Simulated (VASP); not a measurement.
# PbS (Fm-3m) in VASP: a series of runs

The runs below take PbS through dielectric tensor, with r2SCAN.

Everything below comes from runs of VASP 6.6.1. Logs are shortened: lines on timing, memory, paths and dates and some standing lists are left out, and cuts for length are marked.

## Step 1: The cell of the first run

It takes space group Fm-3m (No. 225, cubic). Conventional cell: a = 6.154 Å, b = 6.154 Å, c = 6.154 Å, α = 90.00°, β = 90.00°, γ = 90.00°. Pb (site symmetry m-3m) has 6 S at 3.08 Å within 4.0 Å. S (site symmetry m-3m) has 6 Pb at 3.08 Å within 4.0 Å.

## Step 2: Dielectric tensor, r2SCAN (strain +3.0%)

Input file INCAR:

```
PREC     = Accurate       # precision mode
ENCUT    = 520            # plane-wave cutoff, eV
EDIFF    = 1E-8           # SCF threshold, eV
ISMEAR   = 0              # smearing method
SIGMA    = 0.01           # smearing width, eV
LREAL    = False          # projectors in reciprocal space
LASPH    = True           # aspherical terms in the spheres
NELM     = 100            # most SCF steps
ALGO     = Normal         # electronic algorithm
ISIF     = 2              # what is computed and relaxed
LWAVE    = False          # write WAVECAR
LCHARG   = False          # write CHGCAR
METAGGA  = R2SCAN         # meta-GGA
LMIXTAU  = True         
LCALCEPS = True
```

Input file KPOINTS:

```
regular mesh
0
Gamma
  6 6 6
```

Input file POSCAR:

```
PbS
1.0
    0.0000000000      3.0768496565      3.0768496565
    3.0768496565      0.0000000000      3.0768496565
    3.0768496565      3.0768496565      0.0000000000
Pb S
1 1
Direct
    0.0000000000      0.0000000000      0.0000000000
    0.5000000000      0.5000000000      0.5000000000
```

Potentials or basis: VASP PAW PBE potentials, release 64 (Pb_d, S).

On the command line:

```sh
$ cat potpaw_PBE.64/Pb_d/POTCAR potpaw_PBE.64/S/POTCAR > POTCAR
$ mpirun -np 1 vasp_std > vasp.out
```

OUTCAR:

```text
PREC = Accurate
   ENCUT = 520
   EDIFF = 1E-8
   ISMEAR = 0
   LREAL = False
   LASPH = True
   NELM = 100
   ISIF = 2
   METAGGA = R2SCAN

 ion  position               nearest neighbor table
   1  0.000  0.000  0.000-   2 3.08   2 3.08   2 3.08   2 3.08   2 3.08   2 3.08
   2  0.500  0.500  0.500-   1 3.08   1 3.08   1 3.08   1 3.08   1 3.08   1 3.08

  LATTYP: Found a face centered cubic cell.
 ALAT       =     6.1536993130

  Lattice vectors:

 A1 = (   0.0000000000,   3.0768496565,   3.0768496565)
 A2 = (   3.0768496565,   0.0000000000,   3.0768496565)
 A3 = (   3.0768496565,   3.0768496565,   0.0000000000)

Analysis of symmetry for initial positions (statically):
=====================================================================
 Subroutine PRICEL returns:
 Original cell was already a primitive cell.

 Routine SETGRP: Setting up the symmetry group for a
 face centered cubic supercell.

 Subroutine GETGRP returns: Found 48 space group operations
 (whereof 48 operations were pure point group operations)
 out of a pool of 48 trial point group operations.

The static configuration has the point symmetry O_h .

Analysis of symmetry for dynamics (positions and initial velocities):
=====================================================================
 Subroutine PRICEL returns:
 Original cell was already a primitive cell.

 Routine SETGRP: Setting up the symmetry group for a
 face centered cubic supercell.

 Subroutine GETGRP returns: Found 48 space group operations
 (whereof 48 operations were pure point group operations)
 out of a pool of 48 trial point group operations.

The dynamic configuration has the point symmetry O_h .

 Subroutine INISYM returns: Found 48 space group operations
 (whereof 48 operations are pure point group operations),
 and found     1 'primitive' translations

----------------------------------------------------------------------------------------

                                     Primitive cell

  volume of cell :      58.2571

  direct lattice vectors                    reciprocal lattice vectors
     0.000000000  3.076849656  3.076849656    -0.162503878  0.162503878  0.162503878
     3.076849656  0.000000000  3.076849656     0.162503878 -0.162503878  0.162503878
     3.076849656  3.076849656  0.000000000     0.162503878  0.162503878 -0.162503878

  length of vectors
     4.351322514  4.351322514  4.351322514     0.281464972  0.281464972  0.281464972

  position of ions in fractional coordinates (direct lattice)
     0.000000000  0.000000000  0.000000000
     0.500000000  0.500000000  0.500000000

  ion indices of the primitive-cell ions
   primitive index   ion index
                 1           1
                 2           2

----------------------------------------------------------------------------------------

 KPOINTS: regular mesh

Automatic generation of k-mesh.
 Grid dimensions read from file:
 generate k-points for:    6    6    6

 Generating k-lattice:

  Cartesian coordinates                     Fractional coordinates (reciprocal lattice)
    -0.027083980  0.027083980  0.027083980     0.166666667  0.000000000  0.000000000
     0.027083980 -0.027083980  0.027083980     0.000000000  0.166666667  0.000000000
     0.027083980  0.027083980 -0.027083980     0.000000000  0.000000000  0.166666667

  Length of vectors
     0.046910829  0.046910829  0.046910829

  Shift w.r.t. Gamma in fractional coordinates (k-lattice)
     0.000000000  0.000000000  0.000000000

 Subroutine IBZKPT returns following result:
 ===========================================

 Found     16 irreducible k-points:

 Following reciprocal coordinates:
            Coordinates               Weight
  0.000000  0.000000  0.000000      1.000000
  0.166667  0.000000  0.000000      8.000000
[... 27 lines left out ...]
   LNONCOLLINEAR =      F non collinear calculations
   LSORBIT =      F    spin-orbit coupling
   LASPH  =      T    aspherical Exc in radial PAW
   ENCUT  =  520.0 eV  38.22 Ry    6.18 a.u.   8.09  8.09  8.09*2*pi/ulx,y,z
   NELM   =    100;   NELMIN=  2; NELMDL= -5     # of ELM steps
   EDIFF  = 0.1E-07   stopping-criterion for ELM
   LREAL  =      F    real-space projection
   EDIFFG = 0.1E-06   stopping-criterion for IOM
   NSW    =      0    number of steps for IOM
   IBRION =     -1    ionic relax: 0-MD 1-quasi-New 2-CG
   NFREE  =      0    steps in history (QN), initial steepest desc. (CG)
   ISIF   =      2    stress and relaxation
   ISYM   =      2    0-nonsym 1-usesym 2-fastsym
   POTIM  = 0.5000    time-step for ionic-motion
   TEBEG  =    0.0;   TEEND  =   0.0 temperature during run
   PSTRESS=    0.0 pullay stress
   NELECT =      20.0000    total number of electrons
   NUPDOWN=      -1.0000    fix difference up-down
   EMIN   =  10.00;   EMAX   =-10.00  energy-range for DOS
   EFERMI =   0.00;   METHOD = LEGACY
   ISMEAR =     0;   SIGMA  =   0.01  broadening in eV -4-tet -1-fermi 0-gaus
   EFERMI_NEDOS =   21; number of points for ismear=-14 and -15
   IALGO  =     38    algorithm
   IMIX   =      4    mixing-type and parameters
     AMIX     =   0.40;   BMIX     =  1.00
     AMIX_MAG =   1.60;   BMIX_MAG =  1.00
  volume/ion in A,a.u.               =      29.13       196.57
  Fermi-wavevector in a.u.,A,eV,Ry     =   1.146309  2.166211 17.878402  1.314025
  Thomas-Fermi vector in A             =   2.282994
   LORBIT       =      0    0 simple, 1 ext, 2 COOP (PROOUT), +10 PAW based schemes
   METAGGA = R2SCAN    functional components
   LHFCALC =     F    Hartree Fock is set to
   AEXX    =    0.0000 exact exchange contribution
   IVDW    =     0    specifies the selected vdW correction
   LEPSILON=     F    determine dielectric tensor
   LRPA    =     F    only Hartree local field effects (RPA)
   LRPA       =     F
 non-spin polarized calculation
 Gauss-broadening in eV      SIGMA  =   0.01
  energy-cutoff  :      520.00
  volume of cell :       58.26
 maximum number of plane-waves:      1588
   NGX = 17   NGY = 17   NGZ = 17

 Total electronic dipole moment: p[elc]=(    -0.00000    -0.00000    -0.00000 ) |e| Angst

 Total electronic dipole moment: p[elc]=(     0.00000    -0.00000     0.00000 ) |e| Angst

 number of electron      19.9999994 magnetization

 Free energy of the ion-electron system (eV)
  ---------------------------------------------------
  ext. energy  EPLUGINS =         0.00000000
  ---------------------------------------------------
  free energy    TOTEN  =       -65.54341593 eV

  energy without entropy =      -65.54341593  energy(sigma->0) =      -65.54341593

 E-fermi :   4.2659     XC(G=0):  -9.7086

 val. band max:        4.2096964007   @ k =   0.0000   0.0000   0.5000
 cond. band min:   10000.0000000000   @ k =   0.0000   0.0000   0.0000
 fundamental gap:   9995.7903035993
 Fermi energy:         4.2658741196

 k-point     1 :       0.0000    0.0000    0.0000
  band No.  band energies     occupation
      1     -13.0004      2.00000
      2     -13.0004      2.00000
      3     -13.0004      2.00000
      4     -12.9812      2.00000
      5     -12.9812      2.00000
      6      -8.9404      2.00000
      7      -2.0038      2.00000
      8       2.5286      2.00000
      9       2.5286      2.00000
     10       2.5286      2.00000
     11   10000.0000      0.00000
     12   10000.0000      0.00000
     13   10000.0000      0.00000
     14   10000.0000      0.00000
[... 377 lines left out ...]
      1     -13.0125      2.00000
      2     -13.0025      2.00000
      3     -12.9889      2.00000
      4     -12.9820      2.00000
      5     -12.9698      2.00000
      6      -8.2828      2.00000
      7      -3.2644      2.00000
      8       2.1283      2.00000
      9       2.1617      2.00000
     10       3.0924      2.00000
     11   10000.0000      0.00000
     12   10000.0000      0.00000
     13   10000.0000      0.00000
     14   10000.0000      0.00000

 [... further k-points ...]

------------------------ aborting loop because EDIFF is reached ----------------------------------------

            Ionic dipole moment: p[ion]=(   -18.46110   -18.46110   -18.46110 ) |e| Angst

 Total electronic dipole moment: p[elc]=(     0.00012     0.00012     0.03668 ) |e| Angst

 MACROSCOPIC STATIC DIELECTRIC TENSOR (including local field effects)
 ------------------------------------------------------
          12.394344    -0.000000    -0.000000
          -0.000000    12.394344     0.000000
          -0.000000     0.000000    12.394344
 ------------------------------------------------------

 PIEZOELECTRIC TENSOR (including local field effects) (e Angst)
          XX          YY          ZZ          XY          YZ          ZX
  --------------------------------------------------------------------------------
  x     0.00000     0.00000     0.00000     0.00000     0.00000     0.00000
  y     0.00000     0.00000     0.00000     0.00000     0.00000     0.00000
  z     0.00000     0.00000     0.00000     0.00000     0.00000     0.00000

 PIEZOELECTRIC TENSOR (including local field effects) (C/m^2)
          XX          YY          ZZ          XY          YZ          ZX
  --------------------------------------------------------------------------------
  x     0.00000     0.00000     0.00000     0.00000     0.00000     0.00000
  y     0.00000     0.00000     0.00000     0.00000     0.00000     0.00000
  z     0.00000     0.00000     0.00000     0.00000     0.00000     0.00000

 BORN EFFECTIVE CHARGES (including local field effects) (in |e|, cummulative output)
 ---------------------------------------------------------------------------------
 ion    1
    1     4.33824     0.00000    -0.00000
    2     0.00000     4.33824     0.00000
    3     0.00000     0.00000     4.33824
 ion    2
    1    -4.33824     0.00000     0.00000
    2     0.00000    -4.33824     0.00000
    3    -0.00000    -0.00000    -4.33824

  FORCE on cell =-STRESS in cart. coord.  units (eV):
  Direction    XX          YY          ZZ          XY          YZ          ZX
  --------------------------------------------------------------------------------------
  -------------------------------------------------------------------------------------
  Total       -1.5569324     -1.5569324     -1.5569324      0.0000000      0.0000000      0.0000000
  in kB      -42.8185070    -42.8185070    -42.8185070      0.0000000      0.0000000      0.0000000
  external PRESSURE =     -42.8185070 kB  Pullay stress =       0.0000000 kB

 VOLUME and BASIS-vectors are now :
 -----------------------------------------------------------------------------
  energy-cutoff  :      520.00
  volume of cell :       58.26
      direct lattice vectors                 reciprocal lattice vectors
     0.000000000  3.076849656  3.076849656    -0.162503878  0.162503878  0.162503878
     3.076849656  0.000000000  3.076849656     0.162503878 -0.162503878  0.162503878
     3.076849656  3.076849656  0.000000000     0.162503878  0.162503878 -0.162503878

 POSITION                                       TOTAL-FORCE (eV/Angst)
 -----------------------------------------------------------------------------------
      0.00000      0.00000      0.00000        -0.000000     -0.000000     -0.000000
      3.07685      3.07685      3.07685         0.000000      0.000000      0.000000
 -----------------------------------------------------------------------------------
    total drift:                                0.000000     -0.000000     -0.000000

  FREE ENERGIE OF THE ION-ELECTRON SYSTEM (eV)
  ---------------------------------------------------
  free  energy   TOTEN  =       -65.5434159258 eV

  energy  without entropy=      -65.5434159258  energy(sigma->0) =      -65.54341593
```

Run time: 38 min. Hardware: 1 thread of AMD EPYC 9R45 (Zen 5), shared host; peak memory 0.36 GiB.

What came out:

- Band gap on the k mesh: 0.98 eV
- Electronic dielectric tensor (diagonal): 12.39
- Born charges (mean of the diagonal): Pb +4.34; S -4.34 e

Levels at points of the mesh, in eV from the valence-band top:
```
           k point  band 6  band 7  band 8  band 9  band 10  band 11  band 12  band 13  band 14
(0.00, 0.00, 0.00)  -13.15   -6.21   -1.68   -1.68    -1.68     5.32     5.32     5.32     7.50
(0.50, 0.00, 0.00)  -12.16   -8.41   -1.36   -1.36     0.00     0.98     2.50     2.50     9.09
(0.50, 0.50, 0.00)  -11.86   -7.13   -4.35   -2.80    -2.80     4.70     5.71     5.75     5.75
```

Electronic dielectric tensor:
```
12.39  0.00  0.00
 0.00 12.39  0.00
 0.00  0.00 12.39
```

Born effective charge tensors (e):
atom 1, Pb
```
4.34 0.00 0.00
0.00 4.34 0.00
0.00 0.00 4.34
```
atom 2, S
```
-4.34  0.00  0.00
 0.00 -4.34  0.00
 0.00  0.00 -4.34
```

Dipole moments of the cell (e·Å, modulo the quantum; the electronic one includes what the last applied field induces): ionic -18.461, -18.461, -18.461; electronic 0.000, 0.000, 0.037

Caveat: the cell differs from its parent crystal (strain +3.0%); the PAW data sets were made with another functional, which shifts forces and pressure a little; spin-orbit coupling is left out, which moves the levels of the heavy elements.

## Step 3: Dielectric tensor, r2SCAN (strain +4.0%)

Input file INCAR:

```
SYSTEM = PbS
  ALGO = Normal
  EDIFF = 1E-8
  ENCUT = 520
  ISIF = 2
  ISMEAR = 0
  LASPH = .True.
  LCALCEPS = .True.
  LCHARG = .False.
  LMIXTAU = .True.
  LREAL = .False.
  LWAVE = .False.
  METAGGA = R2SCAN
  NELM = 60
  PREC = Accurate
  SIGMA = 0.01
```

Input file KPOINTS:

```
k-points
0
Gamma
  6 6 6
  0 0 0
```

Input file POSCAR:

```
PbS
1.0
    0.0000000000      3.1067219832      3.1067219832
    3.1067219832      0.0000000000      3.1067219832
    3.1067219832      3.1067219832      0.0000000000
Pb S
1 1
Direct
    0.0000000000      0.0000000000      0.0000000000
    0.5000000000      0.5000000000      0.5000000000
```

Potentials or basis: VASP PAW PBE potentials, release 64 (Pb_d, S).

On the command line:

```sh
$ cat potpaw_PBE.64/Pb_d/POTCAR potpaw_PBE.64/S/POTCAR > POTCAR
$ mpirun -np 1 vasp_std > vasp.out
```

OUTCAR:

```text
SYSTEM = PbS
   EDIFF = 1E-8
   ENCUT = 520
   ISIF = 2
   ISMEAR = 0
   LASPH = .True.
   LREAL = .False.
   METAGGA = R2SCAN
   NELM = 60
   PREC = Accurate

 ion  position               nearest neighbor table
   1  0.000  0.000  0.000-   2 3.11   2 3.11   2 3.11   2 3.11   2 3.11   2 3.11
   2  0.500  0.500  0.500-   1 3.11   1 3.11   1 3.11   1 3.11   1 3.11   1 3.11

  LATTYP: Found a face centered cubic cell.
 ALAT       =     6.2134439664

  Lattice vectors:

 A1 = (   0.0000000000,   3.1067219832,   3.1067219832)
 A2 = (   3.1067219832,   0.0000000000,   3.1067219832)
 A3 = (   3.1067219832,   3.1067219832,   0.0000000000)

Analysis of symmetry for initial positions (statically):
=====================================================================
 Subroutine PRICEL returns:
 Original cell was already a primitive cell.

 Routine SETGRP: Setting up the symmetry group for a
 face centered cubic supercell.

[... 596 lines left out ...]
  z     0.00000     0.00000     0.00000     0.00000     0.00000     0.00000

 PIEZOELECTRIC TENSOR (including local field effects) (C/m^2)
          XX          YY          ZZ          XY          YZ          ZX
  --------------------------------------------------------------------------------
  x     0.00000     0.00000     0.00000     0.00000     0.00000     0.00000
  y     0.00000     0.00000     0.00000     0.00000     0.00000     0.00000
  z     0.00000     0.00000     0.00000     0.00000     0.00000     0.00000

 BORN EFFECTIVE CHARGES (including local field effects) (in |e|, cummulative output)
 ---------------------------------------------------------------------------------
 ion    1
    1     4.33596     0.00000     0.00000
    2    -0.00000     4.33596    -0.00000
    3    -0.00000    -0.00000     4.33596
 ion    2
    1    -4.33596     0.00000    -0.00000
    2     0.00000    -4.33596     0.00000
    3     0.00000     0.00000    -4.33596

  FORCE on cell =-STRESS in cart. coord.  units (eV):
  Direction    XX          YY          ZZ          XY          YZ          ZX
  --------------------------------------------------------------------------------------
  -------------------------------------------------------------------------------------
  Total       -1.9922733     -1.9922733     -1.9922733     -0.0000000      0.0000000      0.0000000
  in kB      -53.2258152    -53.2258152    -53.2258152     -0.0000000      0.0000000      0.0000000
  external PRESSURE =     -53.2258152 kB  Pullay stress =       0.0000000 kB

 VOLUME and BASIS-vectors are now :
 -----------------------------------------------------------------------------
  energy-cutoff  :      520.00
  volume of cell :       59.97
      direct lattice vectors                 reciprocal lattice vectors
     0.000000000  3.106721983  3.106721983    -0.160941340  0.160941340  0.160941340
     3.106721983  0.000000000  3.106721983     0.160941340 -0.160941340  0.160941340
     3.106721983  3.106721983  0.000000000     0.160941340  0.160941340 -0.160941340

 POSITION                                       TOTAL-FORCE (eV/Angst)
 -----------------------------------------------------------------------------------
      0.00000      0.00000      0.00000         0.000000      0.000000      0.000000
      3.10672      3.10672      3.10672        -0.000000      0.000000     -0.000000
 -----------------------------------------------------------------------------------
    total drift:                                0.000000      0.000000      0.000000

  FREE ENERGIE OF THE ION-ELECTRON SYSTEM (eV)
  ---------------------------------------------------
  free  energy   TOTEN  =       -65.4925800747 eV

  energy  without entropy=      -65.4925800747  energy(sigma->0) =      -65.49258007
```

OSZICAR:

```text
N       E                     dE             d eps       ncg     rms          rms(c)
DAV:   1     0.102354791467E+03    0.10235E+03   -0.98352E+03   448   0.147E+03
DAV:   2    -0.563201061084E+02   -0.15867E+03   -0.15489E+03   466   0.358E+02
[... 13 lines left out ...]
DMP:  16    -0.654925799730E+02   -0.47675E-07   -0.38578E-07   952   0.409E-07   0.107E-06
DMP:  17    -0.654925800081E+02   -0.35134E-07   -0.27600E-07   952   0.285E-07   0.779E-07
DMP:  18    -0.654925800331E+02   -0.24980E-07   -0.19897E-07   952   0.203E-07   0.566E-07
DMP:  19    -0.654925800514E+02   -0.18294E-07   -0.14461E-07   952   0.147E-07   0.414E-07
DMP:  20    -0.654925800650E+02   -0.13654E-07   -0.10632E-07   952   0.108E-07   0.304E-07
DMP:  21    -0.654925800747E+02   -0.96361E-08   -0.79006E-08   952   0.800E-08   0.226E-07
   1 F= -.65492580E+02 E0= -.65492580E+02  d E =-.249129E-17
```

Wall time 54 min (1 thread of AMD EPYC 9R45 (Zen 5), shared host); peak memory 0.39 GiB.

Results:

```yaml
Band_gap_on_the_k_mesh: 1.05 eV
Electronic_dielectric_tensor_diagonal: 12.08
Born_charges_mean_of_the_diagonal: Pb +4.34; S -4.34 e
```

Electronic dielectric tensor:
```
12.08  0.00  0.00
 0.00 12.08  0.00
 0.00  0.00 12.08
```

Born effective charge tensors (e):
atom 1, Pb
```
4.34 0.00 0.00
0.00 4.34 0.00
0.00 0.00 4.34
```
atom 2, S
```
-4.34  0.00  0.00
 0.00 -4.34  0.00
 0.00  0.00 -4.34
```

Dipole moments of the cell (e·Å, modulo the quantum; the electronic one includes what the last applied field induces): ionic -18.640, -18.640, -18.640; electronic 0.000, 0.000, 0.037

Caveat: the cell differs from its parent crystal (strain +4.0%); the PAW data sets were made with another functional, which shifts forces and pressure a little; spin-orbit coupling is left out, which moves the levels of the heavy elements.

Where the log of VASP gives a gap of about 10000 eV, its empty bands hold a placeholder energy. The results here don't use that gap.

Refining the calculation:

The output of the VASP runs behind these results holds a warning:

```
One or more components of EFIELD_PEAD are too large for comfort. In
all probability, you are too near to the onset of Zener tunneling.
Possible SOLUTIONS:
) Choose a smaller electric field.
) Use a less dense grid of k-points.
```

The finite field is too strong for this gap and k mesh. Near the onset of Zener tunnelling the polarised state is no longer stable, and the response needn't be linear. A weaker field also needs a tight EDIFF, as the signal shrinks with it.

The runs in the next table were repeated with the change shown and all else as before. The warning no longer appears.

| run | change | quantity | first run | second run |
| --- | --- | --- | --- | --- |
| PbS, r2SCAN, 6×6×6 mesh, input cell of 29.13 Å³ per atom | EFIELD_PEAD default → 0.002 0.002 0.002 | largest Born charge in size, mean of the diagonal (e) | 4.34 | 4.43 |
| PbS, r2SCAN, 6×6×6 mesh, input cell of 29.99 Å³ per atom | EFIELD_PEAD default → 0.002 0.002 0.002 | largest Born charge in size, mean of the diagonal (e) | 4.34 | 4.43 |

The weaker fields' signals are nearer the noise of the electronic convergence, so the differences are a guide to the uncertainty rather than corrections.

All runs used VASP 6.6.1, the later ones in a build with local bug fixes that don't change this comparison. The second runs took 12 min to 22 min each on one core of an Intel Xeon, on a shared host.
